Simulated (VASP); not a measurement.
# Al5Cu (P-6m2) in VASP: a series of runs

The runs below take Al5Cu through relaxation of cell and atoms, single point, with PBE.

All numbers are computed with VASP 6.6.1; they aren't measurements. Logs are shortened: lines on timing, memory, paths and dates and some standing lists are left out, and cuts for length are marked.

## Step 1: The cell of the first run

Symmetry: P-6m2, No. 187, hexagonal system. Conventional cell: a = 2.791 Å, b = 2.791 Å, c = 13.471 Å, α = 90.00°, β = 90.00°, γ = 120.00°. Within 3.6 Å of Al (site symmetry 3m) lie 12 Al at 2.76 to 2.79 Å. Within 3.6 Å of Al (site symmetry 3m) lie 9 Al at 2.76 to 2.79 Å and 3 Cu at 2.76 Å. Within 3.6 Å of Al (site symmetry -6m2) lie 12 Al at 2.76 to 2.79 Å. Within 3.6 Å of Cu (site symmetry -6m2) lie 6 Al at 2.76 Å and 6 Cu at 2.79 Å.

## Step 2: Relaxation of cell and atoms, PBE

The input, INCAR:

```
SYSTEM = Al5Cu
ALGO     = Normal         ! electronic algorithm
EDIFF    = 1E-7           ! SCF threshold, eV
EDIFFG   = -0.04          ! ionic threshold
ENCUT    = 600            ! plane-wave cutoff, eV
GGA      = PE             ! functional
IBRION   = 2              ! ionic algorithm
ISIF     = 3              ! what is computed and relaxed
ISMEAR   = 0              ! smearing method
LASPH    = .True.         ! aspherical terms in the spheres
LCHARG   = .False.        ! write CHGCAR
LREAL    = .False.        ! projectors in reciprocal space
LWAVE    = .False.        ! write WAVECAR
NELM     = 60             ! most SCF steps
NSW      = 90             ! ionic steps
PREC     = Accurate       ! precision mode
SIGMA    = 0.1            ! smearing width, eV
```

The input, KPOINTS:

```
k-points
0
Gamma
  6 6 2
  0 0 0
```

The input, POSCAR:

```
Al5Cu
1.0
    2.7909993800      0.0000000000      0.0000000000
   -1.3954996900      2.4170763600      0.0000000000
    0.0000000000      0.0000000000     13.4712435600
Al Cu
5 1
Direct
    0.3333333300      0.6666666700      0.3333333300
    0.3333333300      0.6666666700      0.6666666700
    0.6666666700      0.3333333300      0.1666666700
    0.6666666700      0.3333333300      0.5000000000
    0.6666666700      0.3333333300      0.8333333300
    0.3333333300      0.6666666700      0.0000000000
```

Potentials or basis: VASP PAW PBE potentials, release 64 (Al, Cu).

On the command line:

```bash
cat potpaw_PBE.64/Al/POTCAR potpaw_PBE.64/Cu/POTCAR > POTCAR
mpirun -np 1 vasp_std > vasp.out
```

OUTCAR:

```text
SYSTEM = Al5Cu
   EDIFF = 1E-7
   EDIFFG = -0.04
   ENCUT = 600
   GGA = PE
   IBRION = 2
   ISIF = 3
   ISMEAR = 0
   LASPH = .True.
   LREAL = .False.
   NELM = 60
   NSW = 90
   PREC = Accurate

 ion  position               nearest neighbor table
   1  0.333  0.667  0.333-   3 2.76   3 2.76   3 2.76   4 2.76   4 2.76   4 2.76
   2  0.333  0.667  0.667-   5 2.76   5 2.76   5 2.76   4 2.76   4 2.76   4 2.76
   3  0.667  0.333  0.167-   1 2.76   1 2.76   1 2.76   6 2.76   6 2.76   6 2.76
   4  0.667  0.333  0.500-   1 2.76   2 2.76   1 2.76   2 2.76   1 2.76   2 2.76
   5  0.667  0.333  0.833-   2 2.76   2 2.76   2 2.76   6 2.76   6 2.76   6 2.76
   6  0.333  0.667  0.000-   3 2.76   5 2.76   3 2.76   5 2.76   3 2.76   5 2.76

  LATTYP: Found a hexagonal cell.
 ALAT       =     2.7909993800
 C/A-ratio  =     4.8266737917

  Lattice vectors:

 A1 = (   2.7909993800,   0.0000000000,   0.0000000000)
 A2 = (  -1.3954996900,   2.4170763600,   0.0000000000)
 A3 = (   0.0000000000,   0.0000000000,  13.4712435600)

Analysis of symmetry for initial positions (statically):
=====================================================================
 Subroutine PRICEL returns:
 Original cell was already a primitive cell.

 Routine SETGRP: Setting up the symmetry group for a
 hexagonal supercell.

 Subroutine GETGRP returns: Found 12 space group operations
 (whereof 12 operations were pure point group operations)
 out of a pool of 24 trial point group operations.

The static configuration has the point symmetry D_3h.

Analysis of symmetry for dynamics (positions and initial velocities):
=====================================================================
 Subroutine PRICEL returns:
 Original cell was already a primitive cell.

 Routine SETGRP: Setting up the symmetry group for a
 hexagonal supercell.

 Subroutine GETGRP returns: Found 12 space group operations
 (whereof 12 operations were pure point group operations)
 out of a pool of 24 trial point group operations.

The dynamic configuration has the point symmetry D_3h.

 Subroutine INISYM returns: Found 12 space group operations
 (whereof 12 operations are pure point group operations),
 and found     1 'primitive' translations

----------------------------------------------------------------------------------------

                                     Primitive cell

  volume of cell :      90.8778

  direct lattice vectors                    reciprocal lattice vectors
     2.790999380  0.000000000  0.000000000     0.358294598  0.206861483  0.000000000
    -1.395499690  2.417076360  0.000000000     0.000000000  0.413722966  0.000000000
     0.000000000  0.000000000 13.471243560     0.000000000  0.000000000  0.074232197

  length of vectors
     2.790999380  2.790999376 13.471243560     0.413722965  0.413722966  0.074232197

  position of ions in fractional coordinates (direct lattice)
     0.333333330  0.666666670  0.333333330
     0.333333330  0.666666670  0.666666670
     0.666666670  0.333333330  0.166666670
     0.666666670  0.333333330  0.500000000
     0.666666670  0.333333330  0.833333330
     0.333333330  0.666666670  0.000000000

  ion indices of the primitive-cell ions
   primitive index   ion index
                 1           1
                 2           2
                 3           3
                 4           4
                 5           5
                 6           6

----------------------------------------------------------------------------------------

 KPOINTS: k-points

Automatic generation of k-mesh.
 Grid dimensions read from file:
 generate k-points for:    6    6    2

 Generating k-lattice:

  Cartesian coordinates                     Fractional coordinates (reciprocal lattice)
     0.059715766  0.034476914  0.000000000     0.166666667 -0.000000000  0.000000000
     0.000000000  0.068953828  0.000000000     0.000000000  0.166666667  0.000000000
     0.000000000  0.000000000  0.037116098     0.000000000  0.000000000  0.500000000

  Length of vectors
     0.068953828  0.068953828  0.037116098

  Shift w.r.t. Gamma in fractional coordinates (k-lattice)
     0.000000000  0.000000000  0.000000000

 Subroutine IBZKPT returns following result:
 ===========================================

 Found     14 irreducible k-points:

 Following reciprocal coordinates:
            Coordinates               Weight
  0.000000  0.000000  0.000000      1.000000
  0.166667  0.000000  0.000000      6.000000
  0.333333  0.000000  0.000000      6.000000
  0.500000  0.000000  0.000000      3.000000
  0.166667  0.166667  0.000000      6.000000
  0.333333  0.166667  0.000000     12.000000
  0.333333  0.333333  0.000000      2.000000
  0.000000  0.000000  0.500000      1.000000
  0.166667  0.000000  0.500000      6.000000
  0.333333  0.000000  0.500000      6.000000
  0.500000  0.000000  0.500000      3.000000
  0.166667  0.166667  0.500000      6.000000
  0.333333  0.166667  0.500000     12.000000
  0.333333  0.333333  0.500000      2.000000
   k-points           NKPTS =     14   k-points in BZ     NKDIM =     14   number of bands    NBANDS=     17
   number of dos      NEDOS =    301   number of ions     NIONS =      6
   total plane-waves  NPLWV =  62208
   dimension x,y,z NGX =    24 NGY =   24 NGZ =  108
   dimension x,y,z NGXF=    48 NGYF=   48 NGZF=  216
   ions per type =               5   1
   NGX,Y,Z   is equivalent  to a cutoff of  14.30, 14.30, 13.33 a.u.
   NGXF,Y,Z  is equivalent  to a cutoff of  28.59, 28.59, 26.66 a.u.
 SYSTEM =  Al5Cu
   PREC   = accura    normal or accurate (medium, high low for compatibility)
   ISTART =      0    job   : 0-new  1-cont  2-samecut
   ICHARG =      2    charge: 1-file 2-atom 10-const
   ISPIN  =      1    spin polarized calculation?
   LNONCOLLINEAR =      F non collinear calculations
   LSORBIT =      F    spin-orbit coupling
   LASPH  =      T    aspherical Exc in radial PAW
   ENCUT  =  600.0 eV  44.10 Ry    6.64 a.u.   5.57  5.57 26.91*2*pi/ulx,y,z
   NELM   =     60;   NELMIN=  2; NELMDL= -5     # of ELM steps
   EDIFF  = 0.1E-06   stopping-criterion for ELM
   LREAL  =      F    real-space projection
   EDIFFG = -.4E-01   stopping-criterion for IOM
   NSW    =     90    number of steps for IOM
   IBRION =      2    ionic relax: 0-MD 1-quasi-New 2-CG
   NFREE  =      1    steps in history (QN), initial steepest desc. (CG)
   ISIF   =      3    stress and relaxation
   ISYM   =      2    0-nonsym 1-usesym 2-fastsym
   POTIM  = 0.5000    time-step for ionic-motion
   TEBEG  =    0.0;   TEEND  =   0.0 temperature during run
   PSTRESS=    0.0 pullay stress
   NELECT =      26.0000    total number of electrons
   NUPDOWN=      -1.0000    fix difference up-down
   EMIN   =  10.00;   EMAX   =-10.00  energy-range for DOS
   EFERMI =   0.00;   METHOD = LEGACY
   ISMEAR =     0;   SIGMA  =   0.10  broadening in eV -4-tet -1-fermi 0-gaus
   EFERMI_NEDOS =   21; number of points for ismear=-14 and -15
   IALGO  =     38    algorithm
   IMIX   =      4    mixing-type and parameters
     AMIX     =   0.40;   BMIX     =  1.00
     AMIX_MAG =   1.60;   BMIX_MAG =  1.00
  volume/ion in A,a.u.               =      15.15       102.21
  Fermi-wavevector in a.u.,A,eV,Ry     =   1.078731  2.038507 15.832577  1.163662
  Thomas-Fermi vector in A             =   2.214678
   LORBIT       =      0    0 simple, 1 ext, 2 COOP (PROOUT), +10 PAW based schemes
   GGA     = PE    functional components
   LHFCALC =     F    Hartree Fock is set to
   AEXX    =    0.0000 exact exchange contribution
   IVDW    =     0    specifies the selected vdW correction
   LEPSILON=     F    determine dielectric tensor
   LRPA    =     F    only Hartree local field effects (RPA)
 conjugate gradient relaxation of ions
 non-spin polarized calculation
 Gauss-broadening in eV      SIGMA  =   0.10
  energy-cutoff  :      600.00
  volume of cell :       90.88
 maximum number of plane-waves:      3078
 NGX is ok and might be reduce to    24
   NGX = 11   NGY = 11   NGZ = 53

--------------------------------------- Ionic step        1  -------------------------------------------

 number of electron      26.0000000 magnetization

 Free energy of the ion-electron system (eV)
  ---------------------------------------------------
  ext. energy  EPLUGINS =         0.00000000
  ---------------------------------------------------
  free energy    TOTEN  =       -22.35095775 eV

  energy without entropy =      -22.33769489  energy(sigma->0) =      -22.34432632

------------------------ aborting loop because EDIFF is reached ----------------------------------------

  FORCE on cell =-STRESS in cart. coord.  units (eV):
  Direction    XX          YY          ZZ          XY          YZ          ZX
  --------------------------------------------------------------------------------------
  -------------------------------------------------------------------------------------
  Total        1.7044846      1.7044846      3.0800016      0.0000000     -0.0000000      0.0000000
  in kB       30.0500969     30.0500968     54.3004875      0.0000000     -0.0000000      0.0000000
  external PRESSURE =      38.1335604 kB  Pullay stress =       0.0000000 kB
[... 305 lines left out ...]
  energy  without entropy=      -22.5755957467  energy(sigma->0) =      -22.58331907

--------------------------------------- Ionic step        9  -------------------------------------------

 number of electron      25.9999997 magnetization

 Free energy of the ion-electron system (eV)
  ---------------------------------------------------
  ext. energy  EPLUGINS =         0.00000000
  ---------------------------------------------------
  free energy    TOTEN  =       -22.59301976 eV

  energy without entropy =      -22.57729725  energy(sigma->0) =      -22.58515850

 E-fermi :   7.9584     XC(G=0): -10.4854

 val. band max:        7.9532638348   @ k =   0.3333   0.0000   0.0000
 cond. band min:       7.9702049317   @ k =   0.3333   0.0000   0.5000
 fundamental gap:      0.0169410969
 Fermi energy:         7.9583990783

 k-point     1 :       0.0000    0.0000    0.0000
  band No.  band energies     occupation
      1      -3.0784      2.00000
      2      -2.4617      2.00000
      3      -2.0247      2.00000
      4      -0.0461      2.00000
      5       0.3984      2.00000
      6       3.3221      2.00000
[... 9 lines left out ...]
     16      16.4389      0.00000
     17      19.0284      0.00000
[... 291 lines left out ...]
  FREE ENERGIE OF THE ION-ELECTRON SYSTEM (eV)
  ---------------------------------------------------
  free  energy   TOTEN  =       -22.5930197601 eV

  energy  without entropy=      -22.5772972453  energy(sigma->0) =      -22.58515850

 reached required accuracy - stopping structural energy minimisation
```

Wall time 5.1 min (1 thread of Intel Xeon Platinum 8259CL at 2.50GHz (Skylake/Cascade Lake), shared host); peak memory 0.25 GiB.

Results:

| Item | Value |
| --- | --- |
| Free energy | -22.5930 eV |
| Relaxed volume | 15.83 Å³/atom |
| Relaxed cell | a = 2.837 Å, b = 2.837 Å, c = 13.631 Å, α = 90.00°, β = 90.00°, γ = 120.00° |
| Space group after relaxing (to 0.1 Å) | P-6m2 (No. 187) |
| Energy gained by relaxing | 40.3 meV/atom |
| Ionic steps | 9 |
| Pressure after relaxing | 0.0 GPa |
| Largest force after relaxing | 0.004 eV/Å |

Forces on the atoms (eV/Å):
```
Al   0.000  0.000  0.004
Al   0.000  0.000 -0.004
Al   0.000  0.000  0.002
Al   0.000  0.000  0.000
Al   0.000  0.000 -0.002
Cu   0.000  0.000  0.000
```

Stress tensor (GPa, compression positive):
```
 0.02  0.00  0.00
 0.00  0.02  0.00
 0.00  0.00 -0.13
```

Step by step:
```csv
step,energy change (eV),largest force (eV/Å),pressure (GPa),volume (Å³)
1,0.0000,0.8191,3.81,90.88
2,-0.1095,0.5950,-0.68,95.70
3,-0.1124,0.5579,-1.42,96.63
4,-0.1607,0.4181,-0.94,95.97
5,-0.2207,0.2661,0.83,94.13
6,-0.2336,0.1769,-0.20,95.39
7,-0.2336,0.1792,-0.16,95.32
8,-0.2401,0.0854,-0.10,95.16
9,-0.2421,0.0039,-0.03,94.99
```

Final structure:
```
CELL_PARAMETERS angstrom
2.83674 0.00000 0.00000
-1.41837 2.45668 0.00000
0.00000 0.00000 13.63082
ATOMIC_POSITIONS crystal
Al 0.33333 0.66667 0.32402
Al 0.33333 0.66667 0.67598
Al 0.66667 0.33333 0.15144
Al 0.66667 0.33333 0.50000
Al 0.66667 0.33333 0.84856
Cu 0.33333 0.66667 0.00000
```

Levels at points of the mesh, in eV from the Fermi level:
```tsv
k point	band 10	band 11	band 12	band 13	band 14	band 15	band 16	band 17
(0.00, 0.00, 0.00)	-3.13	-3.13	-2.88	1.28	2.11	7.78	8.48	11.07
(0.50, 0.00, 0.00)	-2.67	-2.59	-2.07	-1.60	-1.14	-0.54	1.42	2.14
(0.00, 0.00, 0.50)	-3.13	-3.13	-1.61	-0.60	4.44	5.16	10.86	11.14
(0.50, 0.00, 0.50)	-3.02	-2.59	-2.47	-1.61	-0.35	0.06	0.50	0.81
```

Caveat: the k points lie up to 0.43 Å⁻¹ apart in the final cell; the highest band isn't always empty, so the run may have too few bands.

## Step 3: Single point, PBE

This run uses another cell than the first one, of 15.68 Å³/atom.

The input, INCAR:

```
ALGO = Fast ; EDIFF = 1E-6
ENCUT = 520 ; GGA = PE
ISIF = 2 ; ISMEAR = 0
LASPH = True ; LCHARG = False
LREAL = False ; LWAVE = False
NBANDS = 22 ; NELM = 100
PREC = Accurate ; SIGMA = 0.1
```

The input, KPOINTS:

```
k-points
0
Gamma
  18 18 4
```

The input, POSCAR:

```
Al5Cu
1.0
    2.8349614122      0.0000000000      0.0000000000
   -1.4174807061      2.4551486017      0.0000000000
    0.0000000000      0.0000000000     13.5206457683
Al Cu
5 1
Direct
    0.3333333333      0.6666666667      0.3245418670
    0.3333333333      0.6666666667      0.6754581330
    0.6666666667      0.3333333333      0.1503902153
    0.6666666667      0.3333333333      0.5000000000
    0.6666666667      0.3333333333      0.8496097847
    0.3333333333      0.6666666667      0.0000000000
```

Potentials or basis: VASP PAW PBE potentials, release 64 (Al, Cu).

On the command line:

```bash
cat potpaw_PBE.64/Al/POTCAR potpaw_PBE.64/Cu/POTCAR > POTCAR
mpirun -np 1 vasp_std > vasp.out
```

Wall time 7.5 min (1 thread of Intel Xeon Platinum 8259CL at 2.50GHz (Skylake/Cascade Lake), shared host); peak memory 0.38 GiB.

The run converged. Its results:

```
Free energy            : -22.4700 eV
Pressure               : 0.1 GPa
Largest force          : 0.019 eV/Å
Band gap on the k mesh : zero (bands 13 and 14 overlap by 3.86 eV)
```

Forces in eV/Å, atoms in the order of the input:
```
Al   0.000  0.000  0.000
Al   0.000  0.000  0.000
Al   0.000  0.000  0.019
Al   0.000  0.000  0.000
Al   0.000  0.000 -0.019
Cu   0.000  0.000  0.000
```

Levels at points of the mesh, in eV from the Fermi level:
| k point | band 11 | band 12 | band 13 | band 14 | band 15 | band 16 |
| --- | --- | --- | --- | --- | --- | --- |
| (0.00, 0.00, 0.00) | -3.15 | -2.80 | 1.41 | 2.28 | 8.01 | 8.72 |
| (0.50, 0.00, 0.00) | -2.61 | -2.05 | -1.59 | -1.12 | -0.53 | 1.46 |
| (0.00, 0.00, 0.50) | -3.15 | -1.50 | -0.49 | 4.61 | 5.38 | 11.06 |
| (0.50, 0.00, 0.50) | -2.61 | -2.47 | -1.60 | -0.30 | 0.08 | 0.58 |

Follow-up:

The output of one of the VASP runs behind these results (Al5Cu, PBE, 6×6×2 mesh) holds a warning:

```
Your highest band is occupied at some k-points! Unless you are
performing a calculation for an insulator or semiconductor, without
unoccupied bands, you have included TOO FEW BANDS!! Please increase
the parameter NBANDS in file INCAR to ensure that the highest band
is unoccupied at all k-points. It is always recommended to include
a few unoccupied bands to accelerate the convergence of
molecular-dynamics runs (even for insulators or semiconductors),
since the presence of unoccupied bands improves wavefunction
prediction and helps to suppress 'band-crossings'.
```

With 17 bands the highest one wasn't always empty. A run without an empty band can't tell whether further states should be occupied, and if they should, its results are off.

So the calculation was run again with this line in the INCAR, all else as before:

```
NBANDS = 24
```

The warning no longer appears.

|  | first run | second run |
| --- | --- | --- |
| energy per atom, σ → 0 (eV) | -3.7642 | -3.7642 |
| relaxed volume per atom (Å³) | 15.83 | 15.85 |
| relaxed length of the first cell vector (Å) | 2.837 | 2.836 |
| relaxed length of the third cell vector (Å) | 13.631 | 13.651 |

Here the values hardly move, which could only be known by checking.

Both runs used VASP 6.6.1, the later one in a build with local bug fixes. The second took 261 s on one core of an Intel Xeon Platinum 8375C, on a shared host.
